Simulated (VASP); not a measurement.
# K2MnS2: magnetic moments, functional by functional

Aim: the magnetic moments of K2MnS2 at several levels of theory. The starting structure is a measured crystal structure from the Crystallography Open Database. The reference starts from antiferromagnetic moments, in one pattern that fits into this cell.

Calculated with VASP 6.6.1; Kohn-Sham DFT with plane waves and PAW; PBEsol, LDA, PBE and r2SCAN.

## Step 1: Set-up

It takes space group Ibam (No. 72, orthorhombic). Conventional cell: a = 6.932 Å, b = 12.636 Å, c = 6.179 Å, α = 90.00°, β = 90.00°, γ = 90.00°. Nearest to Mn lie 4 S at 2.44 Å. Nearest to K lie 6 S at 3.15 to 3.79 Å and 2 Mn at 3.40 Å and 2 K at 3.76 Å. Nearest to S lie 2 Mn at 2.44 Å and 6 K at 3.15 to 3.79 Å. Farther neighbours and most contacts between anions are not listed.

Structure file:

```cif
data_structure
_symmetry_space_group_name_H-M 'P 1'
_symmetry_Int_Tables_number 1
_cell_length_a 7.8406
_cell_length_b 7.8406
_cell_length_c 7.8406
_cell_angle_alpha 127.530
_cell_angle_beta 72.624
_cell_angle_gamma 133.588
_cell_volume 270.62
loop_
_atom_site_label
_atom_site_type_symbol
_atom_site_fract_x
_atom_site_fract_y
_atom_site_fract_z
_atom_site_occupancy
Mn1 Mn 0.75000 0.75000 0.00000 1
Mn2 Mn 0.25000 0.25000 0.00000 1
K3 K 0.64780 0.15500 0.80280 1
K4 K 0.35220 0.84500 0.19720 1
K5 K 0.85220 0.65500 0.50720 1
K6 K 0.14780 0.34500 0.49280 1
S7 S 0.39650 0.30470 0.70120 1
S8 S 0.60350 0.69530 0.29880 1
S9 S 0.10350 0.80470 0.90820 1
S10 S 0.89650 0.19530 0.09180 1
```

## Step 2: Run with PBEsol

PBEsol restores the gradient expansion of exchange and is tuned for the cells of solids.

INCAR reads:

```
SYSTEM = K2MnS2
PREC = Accurate
ENCUT = 400
EDIFF = 1E-06
NELM = 150
ISMEAR = 1
SIGMA = 0.15
LREAL = .FALSE.
ALGO = Normal
GGA = PS
NBANDS = 58
ISPIN = 2
MAGMOM = 4 -4 0 0 0 0 0 0 0 0
LMAXMIX = 4
LORBIT = 11
LWAVE = .FALSE.
LCHARG = .FALSE.
KPAR = 8
```

POSCAR reads:

```
K2MnS2
1.0
   -3.4660000000      6.3180000000      3.0895000000
    3.4660000000     -6.3180000000      3.0895000000
    3.4660000000      6.3180000000     -3.0895000000
Mn K S
2 4 4
Direct
    0.7500000000      0.7500000000      0.0000000000
    0.2500000000      0.2500000000      0.0000000000
    0.6478000000      0.1550000000      0.8028000000
    0.3522000000      0.8450000000      0.1972000000
    0.8522000000      0.6550000000      0.5072000000
    0.1478000000      0.3450000000      0.4928000000
    0.3965000000      0.3047000000      0.7012000000
    0.6035000000      0.6953000000      0.2988000000
    0.1035000000      0.8047000000      0.9082000000
    0.8965000000      0.1953000000      0.0918000000
```

KPOINTS reads:

```
Automatic mesh
0
Gamma
6 6 6
0 0 0
```

Potentials, in the order of the species: Mn_pv, K_sv and S (PBE family, release 64).

Started as:

```
> mpirun -np 8 vasp_std
```

What it wrote:

```text
[banner, memory and clock lines left out]
running    8 mpi-ranks, on    1 nodes
 distrk:  each k-point on    1 cores,    8 groups
 distr:  one band on    1 cores,    1 groups

 POSCAR found type information on POSCAR MnK S
 POSCAR found :  3 types and      10 ions
|                                                                             |
|           W    W    AA    RRRRR   N    N  II  N    N   GGGG   !!!           |
|           W    W   A  A   R    R  NN   N  II  NN   N  G    G  !!!           |
|           W    W  A    A  R    R  N N  N  II  N N  N  G       !!!           |
|           W WW W  AAAAAA  RRRRR   N  N N  II  N  N N  G  GGG   !            |
|           WW  WW  A    A  R   R   N   NN  II  N   NN  G    G                |
|           W    W  A    A  R    R  N    N  II  N    N   GGGG   !!!           |
|                                                                             |
|     For optimal performance we recommend to set                             |
|       NCORE = 2 up to number-of-cores-per-socket                            |
|     NCORE specifies how many cores store one orbital (NPAR=cpu/NCORE).      |
|     This setting can greatly improve the performance of VASP for DFT.       |
|     The default, NCORE=1 might be grossly inefficient on modern             |
|     multi-core architectures or massively parallel machines. Do your [...]  |
|     Unfortunately you need to use the default for GW and RPA                |
|     calculations (for HF NCORE is supported but not extensively tested      |
|     yet).                                                                   |
|                                                                             |

|                                                                             |
|               ----> ADVICE to this user running VASP <----                  |
|                                                                             |
|     You enforced a specific xc type in the INCAR file but a different       |
|     [... a line on the potential file left out ...]
|     I HOPE YOU KNOW WHAT YOU ARE DOING!                                     |
|                                                                             |

 LDA part: xc-table for (Slater+PW92), standard interpolation
 POSCAR, INCAR and KPOINTS ok, starting setup
 FFT: planning ... GRIDC
 FFT: planning ... GRID_SOFT
 FFT: planning ... GRID
 WAVECAR not read
 entering main loop
       N       E                     dE             d eps       ncg     rms          rms(c)
DAV:   1     0.662230665687E+03    0.66223E+03   -0.37216E+04 11920   0.115E+03
DAV:   2     0.653020569321E+01   -0.65570E+03   -0.62960E+03 11880   0.349E+02
DAV:   3    -0.536564851466E+02   -0.60187E+02   -0.59729E+02 15880   0.995E+01
[... 12 lines left out ...]
DAV:  16    -0.513660622221E+02   -0.10362E-04   -0.89421E-06 11552   0.151E-02    0.846E-03
DAV:  17    -0.513660647235E+02   -0.25015E-05   -0.42958E-06 10032   0.988E-03    0.368E-03
DAV:  18    -0.513660647212E+02    0.23083E-08   -0.71040E-07  8016   0.392E-03
   1 F= -.51366065E+02 E0= -.51372055E+02  d E =0.179697E-01  mag=     0.0000
```

Elapsed: 5.6 min, on 8 MPI ranks of AMD EPYC 7R43, shared host; peak memory 7.7 GiB; 45 min of CPU time.

Lines that name or quote the potential files are left out of all logs, and their timing lines are given in words.

From OUTCAR (step 2):

```text
ion  position               nearest neighbor table
   1  0.750  0.750  0.000-   9 2.44   8 2.44   7 2.44  10 2.44   2 3.09   2 3.09   3 3.40   4 3.40
                             6 3.40   5 3.40
   2  0.250  0.250  0.000-  10 2.44   8 2.44   7 2.44   9 2.44   1 3.09   1 3.09   3 3.40   4 3.40
                             5 3.40   6 3.40
   3  0.648  0.155  0.803-  10 3.15   8 3.24   1 3.40   2 3.40   6 3.76   6 3.76
   4  0.352  0.845  0.197-   9 3.15   7 3.24   1 3.40   2 3.40   5 3.76   5 3.76
   5  0.852  0.655  0.507-   8 3.15  10 3.24   2 3.40   1 3.40   4 3.76   4 3.76
   6  0.148  0.345  0.493-   7 3.15   9 3.24   1 3.40   2 3.40   3 3.76   3 3.76
   7  0.397  0.305  0.701-   1 2.44   2 2.44   6 3.15   4 3.24
   8  0.603  0.695  0.299-   1 2.44   2 2.44   5 3.15   3 3.24
   9  0.103  0.805  0.908-   1 2.44   2 2.44   4 3.15   6 3.24
  10  0.897  0.195  0.092-   2 2.44   1 2.44   3 3.15   5 3.24

  LATTYP: Found a body centered orthorhombic cell.
 ALAT       =     6.1790000000
 B/A-ratio  =     1.1218643793
 C/A-ratio  =     2.0449910989

 Subroutine GETGRP returns: Found  8 space group operations
 (whereof  4 operations were pure point group operations)

The static configuration has the point symmetry C_2h.
 The point group associated with its full space group is D_2h.

 Found     46 irreducible k-points:

   k-points           NKPTS =     46   k-points in BZ     NKDIM =     46   number of bands    NBANDS=     58

   dimension x,y,z NGX =    54 NGY =   54 NGZ =   54
   dimension x,y,z NGXF=   108 NGYF=  108 NGZF=  108

   ENCUT  =  400.0 eV  29.40 Ry    5.42 a.u.  12.79 12.79 12.79*2*pi/ulx,y,z

   NELECT =      86.0000    total number of electrons

 k-points in reciprocal lattice and weights: Automatic mesh
   0.00000000  0.00000000  0.00000000       0.005
   0.16666667  0.00000000 -0.00000000       0.019
   0.33333333 -0.00000000  0.00000000       0.019
   0.50000000  0.00000000 -0.00000000       0.009
   0.00000000  0.16666667  0.00000000       0.019
   0.16666667  0.16666667  0.00000000       0.037
   0.33333333  0.16666667  0.00000000       0.037
   0.50000000  0.16666667  0.00000000       0.037
  -0.33333333  0.16666667  0.00000000       0.037
[...]
-0.33333333 -0.33333333  0.33333333       0.009
   0.50000000  0.50000000  0.50000000       0.005

 average (electrostatic) potential at core
       1 -72.0468       2 -72.0468       3 -35.3113       4 -35.3113       5 -35.3113
[... 7 lines left out ...]
    ...
     39       0.4718      1.00000
     40       0.6366      1.00000
     41       1.1426      1.00000
     42       1.4650      1.03122
     43       1.5477      1.00442
     44       3.6537     -0.00000
     45       3.8181     -0.00000
     46       3.9617     -0.00000
     47       4.0660     -0.00000
     48       4.1055     -0.00000
    ...

 k-point     2 :       0.1667    0.0000   -0.0000
  band No.  band energies     occupation
    ...
     39       0.4728      1.00000
     40       0.7985      1.00000
     41       1.0561      1.00000
     42       1.4709      1.03263
     43       1.5690      0.96712
     44       3.7921     -0.00000
     45       3.8756     -0.00000
     46       3.9316     -0.00000
     47       4.0510     -0.00000
     48       4.1440     -0.00000
    ...

 k-point     3 :       0.3333   -0.0000    0.0000
  band No.  band energies     occupation
    ...
     39       0.6048      1.00000
     40       0.9012      1.00000
     41       0.9672      1.00000
     42       1.5030      1.03478
     43       1.6080      0.84816
     44       3.8332     -0.00000
     45       3.9119     -0.00000
     46       3.9868     -0.00000
     47       4.0279     -0.00000
     48       4.1370     -0.00000
    ...

 k-point     4 :       0.5000    0.0000   -0.0000
  band No.  band energies     occupation
    ...
     39       0.6655      1.00000
     40       0.8811      1.00000
     41       0.9923      1.00000
     42       1.5311      1.02215
     43       1.6188      0.80312
     44       3.8205     -0.00000
     45       3.9521     -0.00000
     46       3.9971     -0.00000
     47       3.9999     -0.00000
     48       4.1313     -0.00000
    ...

 k-point     5 :       0.0000    0.1667    0.0000
  band No.  band energies     occupation
    ...
     39       0.4706      1.00000
     40       0.8273      1.00000
     41       1.0537      1.00000
     42       1.4374      1.02314
     43       1.5647      0.97603
     44       3.8329     -0.00000
     45       3.8783     -0.00000
     46       3.9383     -0.00000
     47       4.0762     -0.00000
     48       4.1113     -0.00000
    ...

 k-point     6 :       0.1667    0.1667    0.0000
  band No.  band energies     occupation
    ...
     39       0.6137      1.00000
     40       0.9216      1.00000
     41       0.9760      1.00000
     42       1.4902      1.03539
     43       1.6085      0.84620
     44       3.8721     -0.00000
     45       3.9244     -0.00000
     46       3.9692     -0.00000
     47       4.0695     -0.00000
     48       4.0900     -0.00000
    ...

  Total       -3.5263601     -3.5607654     -6.0482985     -0.0000000      0.0000000      0.0000000
  in kB      -20.8776141    -21.0813090    -35.8086070     -0.0000000      0.0000000      0.0000000
  external PRESSURE =     -25.9225100 kB  Pullay stress =       0.0000000 kB

  energy-cutoff  :      400.00
  volume of cell :      270.62
      direct lattice vectors                 reciprocal lattice vectors
    -3.466000000  6.318000000  3.089500000     0.000000000  0.079138968  0.161838485
     3.466000000 -6.318000000  3.089500000     0.144258511  0.000000000  0.161838485
     3.466000000  6.318000000 -3.089500000     0.144258511  0.079138968  0.000000000

 POSITION                                       TOTAL-FORCE (eV/Angst)
 -----------------------------------------------------------------------------------
      0.00000      0.00000      4.63425        -0.000000      0.000000      0.000000
      0.00000      0.00000      1.54475         0.000000      0.000000      0.000000
      1.07446      8.18560      0.00000         0.063504     -0.059089      0.000000
      2.39154     -1.86760      3.08950        -0.063504      0.059089      0.000000
      1.07446      4.45040      3.08950         0.063504      0.059089      0.000000
      2.39154      1.86760     -0.00000        -0.063504     -0.059089      0.000000
      2.11218      5.01017     -0.00000         0.415064      0.442014      0.000000
      1.35382      1.30783      3.08950        -0.415064     -0.442014     -0.000000
      5.57818      1.30783     -0.00000         0.415064     -0.442014     -0.000000
     -2.11218      5.01017      3.08950        -0.415064      0.442014      0.000000
 -----------------------------------------------------------------------------------
    total drift:                                0.000000     -0.000000      0.000000

  FREE ENERGIE OF THE ION-ELECTRON SYSTEM (eV)
  ---------------------------------------------------
  free  energy   TOTEN  =       -51.3660647212 eV

  energy  without entropy=      -51.3840344697  energy(sigma->0) =      -51.37205464

 total charge
# of ion       s       p       d       tot
------------------------------------------
    1        0.264   6.221   4.967  11.452
    2        0.264   6.221   4.967  11.452
    3        1.960   5.563   0.032   7.556
    4        1.960   5.563   0.032   7.556
    5        1.960   5.563   0.032   7.556
    6        1.960   5.563   0.032   7.556
    7        1.313   2.383   0.000   3.696
    8        1.313   2.383   0.000   3.696
    9        1.313   2.383   0.000   3.696
   10        1.313   2.383   0.000   3.696
--------------------------------------------------
tot         13.619  44.227  10.064  67.910

 magnetization (x)
# of ion       s       p       d       tot
------------------------------------------
    1        0.029   0.050   3.918   3.997
    2       -0.029  -0.050  -3.918  -3.997
    3        0.000   0.000   0.000   0.000
    4        0.000   0.000   0.000   0.000
    5        0.000   0.000   0.000   0.000
    6        0.000   0.000   0.000   0.000
    7        0.000   0.000   0.000   0.000
    8        0.000   0.000   0.000   0.000
    9        0.000   0.000   0.000   0.000
   10        0.000   0.000   0.000   0.000
--------------------------------------------------
tot          0.000   0.000   0.000   0.000

[... 1 further part left out ...]
```

The PAW data sets were made with PBE, which is usual practice but a small mismatch for other functionals. At this level the cell is under a tension of 2.6 GPa, so at these settings it is away from equilibrium. Methfessel-Paxton smearing is not meant for a cell with a gap.

PBEsol: the moments inside the Mn spheres have a mean size of 4.00 μB, and the cell carries 0.00 μB, with a gap of 2.02 eV on the mesh.

## Step 3: Run with LDA

LDA, the lowest rung, knows the local density alone.

INCAR: that of step 2 with these lines changed.

```diff
@@ -9,3 +9,3 @@
 ALGO = Normal
-GGA = PS
+GGA = CA
 NBANDS = 58
```

POSCAR is that of step 2.

KPOINTS is that of step 2.

Potentials, in the order of the species: Mn_pv, K_sv and S (LDA family, release 64).

Started as:

```
> mpirun -np 8 vasp_std
```

What it wrote:

```text
[banner, memory and clock lines left out]
running    8 mpi-ranks, on    1 nodes
[...]
[... a notice as in an earlier step ...]

 LDA part: xc-table for (Slater(with rela. corr.)+CA(PZ))
 , standard interpolation
 POSCAR, INCAR and KPOINTS ok, starting setup
[...]
entering main loop
       N       E                     dE             d eps       ncg     rms          rms(c)
DAV:   1     0.677935147354E+03    0.67794E+03   -0.37093E+04 11920   0.115E+03
DAV:   2     0.126545953024E+02   -0.66528E+03   -0.63684E+03 11522   0.368E+02
DAV:   3    -0.547878450739E+02   -0.67442E+02   -0.66865E+02 16504   0.108E+02
DAV:   4    -0.570840587630E+02   -0.22962E+01   -0.22837E+01 13944   0.185E+01
[...]
DAV:  15    -0.526665527968E+02   -0.96591E-05   -0.45722E-05 14534   0.230E-02    0.175E-02
DAV:  16    -0.526665550945E+02   -0.22977E-05   -0.29296E-06 10424   0.963E-03    0.603E-03
DAV:  17    -0.526665558263E+02   -0.73183E-06   -0.76978E-07  7894   0.510E-03
   1 F= -.52666556E+02 E0= -.52672709E+02  d E =0.184593E-01  mag=     0.0000
```

It took 5 min on 8 MPI ranks; peak memory 6.3 GiB.

OUTCAR, selected parts (step 3):

```text
  Total       -6.8585573     -6.8919354    -10.0883217      0.0000000      0.0000000      0.0000000
  in kB      -40.6056983    -40.8033115    -59.7273344      0.0000000      0.0000000      0.0000000
  external PRESSURE =     -47.0454481 kB  Pullay stress =       0.0000000 kB

 POSITION                                       TOTAL-FORCE (eV/Angst)
 -----------------------------------------------------------------------------------
      0.00000      0.00000      4.63425        -0.000000     -0.000000      0.000000
      0.00000      0.00000      1.54475        -0.000000     -0.000000      0.000000
      1.07446      8.18560      0.00000         0.086349     -0.076967      0.000000
      2.39154     -1.86760      3.08950        -0.086349      0.076967     -0.000000
      1.07446      4.45040      3.08950         0.086349      0.076967      0.000000
      2.39154      1.86760     -0.00000        -0.086349     -0.076967     -0.000000
      2.11218      5.01017     -0.00000         0.587945      0.624528      0.000000
      1.35382      1.30783      3.08950        -0.587945     -0.624528     -0.000000
      5.57818      1.30783     -0.00000         0.587945     -0.624528      0.000000
     -2.11218      5.01017      3.08950        -0.587945      0.624528     -0.000000
 -----------------------------------------------------------------------------------
    total drift:                                0.000000     -0.000000      0.000000

  FREE ENERGIE OF THE ION-ELECTRON SYSTEM (eV)
  ---------------------------------------------------
  free  energy   TOTEN  =       -52.6665558263 eV

  energy  without entropy=      -52.6850151250  energy(sigma->0) =      -52.67270893

 magnetization (x)
# of ion       s       p       d       tot
------------------------------------------
    1        0.022   0.043   3.811   3.877
    2       -0.022  -0.043  -3.811  -3.877
    3        0.000   0.000   0.000   0.000
    4        0.000   0.000   0.000   0.000
    5        0.000   0.000   0.000   0.000
    6        0.000   0.000   0.000   0.000
    7        0.000   0.000   0.000   0.000
    8        0.000   0.000   0.000   0.000
    9        0.000   0.000   0.000   0.000
   10        0.000   0.000   0.000   0.000
--------------------------------------------------
tot          0.000   0.000   0.000   0.000

[... 2 parts as in an earlier step ...]

[... 1 further part left out ...]
[key lines of the parts left out:]
E-fermi :   1.6044
```

LDA: the moments inside the Mn spheres have a mean size of 3.88 μB, and the cell carries 0.00 μB, with a gap of 1.74 eV on the mesh.

## A check: a metal's smearing on a cell with a gap

The input of the single point in step 3 has Methfessel-Paxton smearing (ISMEAR = 1) with a width of 0.15 eV, which is meant for metals. Its occupations overshoot, going below zero and above one, so in a cell with a gap it can move charge between the band edges and put the Fermi level inside a band.

The rerun has a narrow Gaussian smearing. It turns LASPH on too, which matters little in the LDA. Changes to INCAR:

```diff
-ISMEAR = 1
+ISMEAR = 0
-SIGMA = 0.15
+SIGMA = 0.01
+LASPH = .TRUE.
```

Started by `mpirun -np 8 vasp_std`, it ends with:

```text
DAV:  15    -0.526762454557E+02   -0.93941E-05   -0.46671E-05 14558   0.232E-02    0.177E-02
DAV:  16    -0.526762477694E+02   -0.23137E-05   -0.30557E-06 10472   0.990E-03    0.606E-03
DAV:  17    -0.526762484938E+02   -0.72437E-06   -0.79008E-07  7894   0.518E-03
   1 F= -.52676248E+02 E0= -.52676248E+02  d E =-.869699E-51  mag=    -0.0000
```

The runs of the test:

| run | ISMEAR | SIGMA (eV) | gap (eV) | pressure (GPa) | largest atomic moment (μB) | largest force (eV/Å) | wall time |
| --- | --- | --- | --- | --- | --- | --- | --- |
| first run | 1 | 0.15 | 1.738 | -4.70 | 3.877 | 0.858 | 5 min |
| the same again | 1 | 0.15 | 1.738 | -4.70 | 3.877 | 0.858 | 5.9 min |
| test | 0 | 0.02 | 1.734 | -4.70 | 3.875 | 0.852 | 5 min |
| rerun | 0 | 0.01 | 1.734 | -4.70 | 3.875 | 0.852 | 5 min |

The last step of the series changes these results by at most 0.001 eV, 0.01 GPa, 0.001 μB and 0.001 eV/Å, which is about how well the rerun is converged in this setting. The first run was on 8 MPI ranks of AMD EPYC 7R43 (Zen 3), shared host. The new runs used another build of VASP 6.6.1, on 8 MPI ranks of AMD EPYC (Zen 3) in a virtual machine, shared host.

The gap goes from 1.738 to 1.734 eV (-0.2 %) and the largest force goes from 0.858 to 0.852 eV/Å (-0.7 %). Single force components change by up to 0.012 eV/Å. The other numbers above are still those of the first settings.

## Rerun: a metal's smearing on a cell with a gap and LASPH was left off

The input of the single point in step 2 has Methfessel-Paxton smearing (ISMEAR = 1) with a width of 0.15 eV, which is meant for metals. Its occupations overshoot, going below zero and above one, so in a cell with a gap it can move charge between the band edges and put the Fermi level inside a band.

The input of the same run doesn't set LASPH, which is off by default. Inside the PAW spheres, exchange and correlation then miss part of what the density's non-spherical shape contributes. That usually matters most for d and f shells, such as those of Mn, and VASP doesn't warn of it.

The rerun has a narrow Gaussian smearing and turns LASPH on. Changes to INCAR:

```diff
-ISMEAR = 1
+ISMEAR = 0
-SIGMA = 0.15
+SIGMA = 0.01
+LASPH = .TRUE.
```

Started by `mpirun -np 8 vasp_std`, it ends with:

```text
DAV:  16    -0.513821400133E+02   -0.10415E-04   -0.90704E-06 11560   0.153E-02    0.851E-03
DAV:  17    -0.513821425007E+02   -0.24873E-05   -0.43333E-06 10048   0.996E-03    0.375E-03
DAV:  18    -0.513821425014E+02   -0.77125E-09   -0.71875E-07  8016   0.396E-03
   1 F= -.51382143E+02 E0= -.51382143E+02  d E =-.772382E-33  mag=    -0.0000
```

Before and after:

| run | ISMEAR | SIGMA (eV) | LASPH | gap (eV) | pressure (GPa) | largest atomic moment (μB) | largest force (eV/Å) | wall time |
| --- | --- | --- | --- | --- | --- | --- | --- | --- |
| first run | 1 | 0.15 | off | 2.019 | -2.59 | 3.997 | 0.606 | 5.6 min |
| the same again | 1 | 0.15 | off | 2.019 | -2.59 | 3.997 | 0.606 | 4.4 min |
| test | 0 | 0.02 | on | 2.019 | -2.60 | 3.995 | 0.602 | 5.1 min |
| rerun | 0 | 0.01 | on | 2.019 | -2.60 | 3.995 | 0.602 | 5.2 min |

The last two rows agree within 0.001 eV, 0.01 GPa, 0.001 μB and 0.001 eV/Å, so these results are converged in these settings to about that. The first run was on 8 MPI ranks of AMD EPYC 7R43 (Zen 3), shared host. The new runs used another build of VASP 6.6.1, on 8 MPI ranks of AMD EPYC (Zen 3) in a virtual machine, shared host.

The largest force goes from 0.606 to 0.602 eV/Å (-0.7 %). Single force components change by up to 0.012 eV/Å. The other numbers above are still those of the first settings.

[end of part 1 of 2]

[Lines on the potential files, build, host, timing and source positions are cut from VASP's logs without a mark.]

[Logs are printed without paths, hosts, clocks, repeated set-up lines and the standing remarks that a program may print on its own settings, such as how far it seeks lower states.]

[Hosts, paths, dates, database ids (printed as entryN), source tags and the programs' standing remarks are cut or masked in the printed files.]
